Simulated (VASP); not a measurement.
# MgO (Imm2) in VASP: single point with LDA

Aim: the single point of MgO with LDA.

Program: VASP 6.6.1. These are calculated values, not measurements. Logs are shortened: lines on timing, memory, paths and dates and some standing lists are left out, and cuts for length are marked.

### 1 The cell of the first run

It takes space group Imm2 (No. 44, orthorhombic). Conventional cell: a = 3.020 Å, b = 4.270 Å, c = 3.020 Å, α = 90.00°, β = 90.00°, γ = 90.00°. Within 2.7 Å of Mg (site symmetry mm2) lie 6 O at 2.04 to 2.24 Å. O (site symmetry mm2) has 6 Mg at 2.04 to 2.24 Å within 2.7 Å.

### 2 Single point, LDA (atom 2 (O) moved by (-0.100, -0.100) A along x and y)

The input, INCAR:

```
ALGO = Normal ; EDIFF = 1E-6
ENCUT = 600 ; GGA = CA
GGA_COMPAT = F ; ISIF = 2
ISMEAR = 0 ; LASPH = T
LCHARG = F ; LREAL = F
LWAVE = F ; NBANDS = 15
NELM = 120 ; PREC = Accurate
SIGMA = 0.05
```

The input, KPOINTS:

```
k-points
0
Gamma
  10 10 10
```

The input, POSCAR:

```
MgO
1.0
    0.0000000000      2.1351500000      2.1351500000
    2.1351500000      0.0000000000      2.1351500000
    2.1351500000      2.1351500000      0.0000000000
Mg O
1 1
Direct
    0.0000000000      0.0000000000      0.0000000000
    0.5000000000      0.5000000000      0.4531648830
```

Potentials or basis: VASP PAW LDA potentials, release 64 (Mg_sv, O).

Command:

```console
$ cat potpaw_LDA.64/Mg_sv/POTCAR potpaw_LDA.64/O/POTCAR > POTCAR
$ mpirun -np 1 vasp_std > vasp.out
```

OUTCAR:

```text
EDIFF = 1E-6
   ENCUT = 600
   GGA = CA
   ISIF = 2
   ISMEAR = 0
   LASPH = T
   LREAL = F
   NELM = 120
   PREC = Accurate

 ion  position               nearest neighbor table
   1  0.000  0.000  0.000-   2 2.04   2 2.04
   2  0.500  0.500  0.453-   1 2.04   1 2.04

  LATTYP: Found a face centered cubic cell.
 ALAT       =     4.2703000000

  Lattice vectors:

 A1 = (   0.0000000000,   2.1351500000,   2.1351500000)
 A2 = (   2.1351500000,   0.0000000000,   2.1351500000)
 A3 = (   2.1351500000,   2.1351500000,   0.0000000000)

Analysis of symmetry for initial positions (statically):
=====================================================================
 Subroutine PRICEL returns:
 Original cell was already a primitive cell.

 Routine SETGRP: Setting up the symmetry group for a
 face centered cubic supercell.

 Subroutine GETGRP returns: Found  4 space group operations
 (whereof  4 operations were pure point group operations)
 out of a pool of 48 trial point group operations.

The static configuration has the point symmetry C_2v.

Analysis of symmetry for dynamics (positions and initial velocities):
=====================================================================
 Subroutine PRICEL returns:
 Original cell was already a primitive cell.

 Routine SETGRP: Setting up the symmetry group for a
 face centered cubic supercell.

 Subroutine GETGRP returns: Found  4 space group operations
 (whereof  4 operations were pure point group operations)
 out of a pool of 48 trial point group operations.

The dynamic configuration has the point symmetry C_2v.

 Subroutine INISYM returns: Found  4 space group operations
 (whereof  4 operations are pure point group operations),
 and found     1 'primitive' translations

----------------------------------------------------------------------------------------

                                     Primitive cell

  volume of cell :      19.4677

  direct lattice vectors                    reciprocal lattice vectors
     0.000000000  2.135150000  2.135150000    -0.234175585  0.234175585  0.234175585
     2.135150000  0.000000000  2.135150000     0.234175585 -0.234175585  0.234175585
     2.135150000  2.135150000  0.000000000     0.234175585  0.234175585 -0.234175585

  length of vectors
     3.019558088  3.019558088  3.019558088     0.405604011  0.405604011  0.405604011

  position of ions in fractional coordinates (direct lattice)
     0.000000000  0.000000000  0.000000000
[... 88 lines left out ...]
   PSTRESS=    0.0 pullay stress
   NELECT =      16.0000    total number of electrons
   NUPDOWN=      -1.0000    fix difference up-down
   EMIN   =  10.00;   EMAX   =-10.00  energy-range for DOS
   EFERMI =   0.00;   METHOD = LEGACY
   ISMEAR =     0;   SIGMA  =   0.05  broadening in eV -4-tet -1-fermi 0-gaus
   EFERMI_NEDOS =   21; number of points for ismear=-14 and -15
   IALGO  =     38    algorithm
   IMIX   =      4    mixing-type and parameters
     AMIX     =   0.40;   BMIX     =  1.00
     AMIX_MAG =   1.60;   BMIX_MAG =  1.00
  volume/ion in A,a.u.               =       9.73        65.69
  Fermi-wavevector in a.u.,A,eV,Ry     =   1.533474  2.897846 31.994681  2.351543
  Thomas-Fermi vector in A             =   2.640536
   LORBIT       =      0    0 simple, 1 ext, 2 COOP (PROOUT), +10 PAW based schemes
   GGA     = CA    functional components
   LHFCALC =     F    Hartree Fock is set to
   AEXX    =    0.0000 exact exchange contribution
   IVDW    =     0    specifies the selected vdW correction
   LEPSILON=     F    determine dielectric tensor
   LRPA    =     F    only Hartree local field effects (RPA)
 non-spin polarized calculation
 Gauss-broadening in eV      SIGMA  =   0.05
  energy-cutoff  :      600.00
  volume of cell :       19.47
 maximum number of plane-waves:       666
   NGX = 13   NGY = 13   NGZ = 13

 number of electron      16.0000029 magnetization

 Free energy of the ion-electron system (eV)
  ---------------------------------------------------
  ext. energy  EPLUGINS =         0.00000000
  ---------------------------------------------------
  free energy    TOTEN  =       -13.15731304 eV

  energy without entropy =      -13.15731304  energy(sigma->0) =      -13.15731304

 E-fermi :   2.5980     XC(G=0): -11.7151

 val. band max:        2.2800198669   @ k =   0.0000   0.0000   0.0000
 cond. band min:       6.5644472827   @ k =   0.0000   0.0000   0.0000
 fundamental gap:      4.2844274158
 Fermi energy:         2.5979703562

 k-point     1 :       0.0000    0.0000    0.0000
  band No.  band energies     occupation
      1     -69.1611      2.00000
      2     -36.6356      2.00000
      3     -36.6326      2.00000
      4     -36.6300      2.00000
      5     -14.4925      2.00000
      6       2.2472      2.00000
      7       2.2780      2.00000
      8       2.2800      2.00000
      9       6.5644      0.00000
     10      17.5874      0.00000
     11      17.6652      0.00000
     12      17.7026      0.00000
     13      21.4663      0.00000
     14      23.1217      0.00000
[... 401 lines left out ...]
      2     -36.6974      2.00000
      3     -36.6431      2.00000
      4     -36.6397      2.00000
      5     -13.4238      2.00000
      6      -1.5308      2.00000
      7       1.4904      2.00000
      8       1.6306      2.00000
      9      10.0596      0.00000
     10      13.8773      0.00000
     11      17.1297      0.00000
     12      18.3749      0.00000
     13      21.6303      0.00000
     14      23.8645      0.00000
     15      24.2044      0.00000

 [... further k-points ...]

------------------------ aborting loop because EDIFF is reached ----------------------------------------

  FORCE on cell =-STRESS in cart. coord.  units (eV):
  Direction    XX          YY          ZZ          XY          YZ          ZX
  --------------------------------------------------------------------------------------
  -------------------------------------------------------------------------------------
  Total       -1.0655873     -1.0655873     -1.4236627     -0.0441276      0.0000000      0.0000000
  in kB      -87.6969390    -87.6969390   -117.1662501     -3.6316623      0.0000000      0.0000000
  external PRESSURE =     -97.5200427 kB  Pullay stress =       0.0000000 kB

 VOLUME and BASIS-vectors are now :
 -----------------------------------------------------------------------------
  energy-cutoff  :      600.00
  volume of cell :       19.47
      direct lattice vectors                 reciprocal lattice vectors
     0.000000000  2.135150000  2.135150000    -0.234175585  0.234175585  0.234175585
     2.135150000  0.000000000  2.135150000     0.234175585 -0.234175585  0.234175585
     2.135150000  2.135150000  0.000000000     0.234175585  0.234175585 -0.234175585

 POSITION                                       TOTAL-FORCE (eV/Angst)
 -----------------------------------------------------------------------------------
      0.00000      0.00000      0.00000        -0.429490     -0.429490     -0.000000
      2.03515      2.03515      2.13515         0.429490      0.429490      0.000000
 -----------------------------------------------------------------------------------
    total drift:                                0.000267      0.000267      0.000001

  FREE ENERGIE OF THE ION-ELECTRON SYSTEM (eV)
  ---------------------------------------------------
  free  energy   TOTEN  =       -13.1573130424 eV

  energy  without entropy=      -13.1573130424  energy(sigma->0) =      -13.15731304
```

OSZICAR:

```text
N       E                     dE             d eps       ncg     rms          rms(c)
DAV:   1     0.132718220566E+03    0.13272E+03   -0.11130E+04  5154   0.139E+03
DAV:   2    -0.103217429997E+02   -0.14304E+03   -0.13630E+03  6208   0.376E+02
DAV:   3    -0.147330730897E+02   -0.44113E+01   -0.43950E+01  6510   0.668E+01
DAV:   4    -0.147846818120E+02   -0.51609E-01   -0.51604E-01  5949   0.738E+00
DAV:   5    -0.147854189010E+02   -0.73709E-03   -0.73709E-03  6502   0.737E-01    0.847E+00
DAV:   6    -0.132263417507E+02    0.15591E+01   -0.26003E+00  5641   0.149E+01    0.285E+00
DAV:   7    -0.131869256201E+02    0.39416E-01   -0.13174E-01  5858   0.312E+00    0.169E+00
DAV:   8    -0.131585169482E+02    0.28409E-01   -0.48031E-02  6369   0.211E+00    0.348E-01
DAV:   9    -0.131572815605E+02    0.12354E-02   -0.36259E-03  5886   0.570E-01    0.748E-02
DAV:  10    -0.131573173928E+02   -0.35832E-04   -0.15140E-04  6432   0.155E-01    0.226E-02
DAV:  11    -0.131573130924E+02    0.43004E-05   -0.10609E-05  6257   0.391E-02    0.496E-03
DAV:  12    -0.131573130424E+02    0.50038E-07   -0.47598E-07  3867   0.895E-03
   1 F= -.13157313E+02 E0= -.13157313E+02  d E =-.123118E-21
```

It took 33 s on 1 thread of Intel Xeon Platinum 8259CL at 2.50GHz (Skylake/Cascade Lake), shared host; peak memory 0.17 GiB.

What came out:

```yaml
Free_energy: -13.1573 eV
Pressure: -9.8 GPa
Largest_force: 0.607 eV/Å
Band_gap_on_the_k_mesh: 4.28 eV
```

Forces on the atoms (eV/Å):
```
Mg  -0.429 -0.429  0.000
O    0.429  0.429  0.000
```

Levels at points of the mesh, in eV from the valence-band top:
```
           k point  band 5  band 6  band 7  band 8  band 9  band 10  band 11  band 12
(0.00, 0.00, 0.00)  -16.77   -0.03    0.00    0.00    4.28    15.31    15.39    15.42
(0.50, 0.00, 0.00)  -15.51   -4.50   -0.62   -0.59    7.48    11.86    15.57    15.71
(0.00, 0.00, 0.50)  -15.51   -4.49   -0.64   -0.61    7.52    11.91    15.59    15.66
(0.50, 0.50, 0.00)  -15.29   -3.94   -1.32   -1.30    8.91     9.24    12.49    17.98
(0.00, 0.50, 0.50)  -15.29   -3.93   -1.31   -1.30    8.89     9.23    12.50    18.04
```

Caveat: the cell differs from its parent crystal (atom 2 (O) moved by (-0.100, -0.100) A along x and y); the cutoff is under 1.25 times the usual one of these potentials, so pressure, stress and relaxed cells hold a basis-set (Pulay) error; the cell stands under tension.

A second look at the settings:

There is a fault in the input of the VASP run above. ENCUT = 600 eV leaves little margin over the default cutoff (ENMAX) of the Mg_sv potential. An incomplete basis shows most in the stress, where it acts as a false pressure (Pulay stress), and so also in a relaxed cell. The usual choice for stresses is about 1.3 times the largest ENMAX.

So the calculation was run again with this line in the INCAR, all else as before:

```
ENCUT = 650
```

|  | first run | second run |
| --- | --- | --- |
| pressure (GPa) | -9.75 | -10.10 |
| gap on the k mesh (eV) | 4.28 | 4.28 |
| largest force on an atom (eV/Å) | 0.607 | 0.605 |

With the change the pressure falls by 0.35 GPa. As far as this setting goes, the second run's values are the better ones. The other settings and the input cell are as before, and weren't tested.

Both runs used VASP 6.6.1, the later one in a build with local bug fixes that don't change this comparison. The second took 49 s on one core of an Intel Xeon Platinum 8375C, on a shared host.
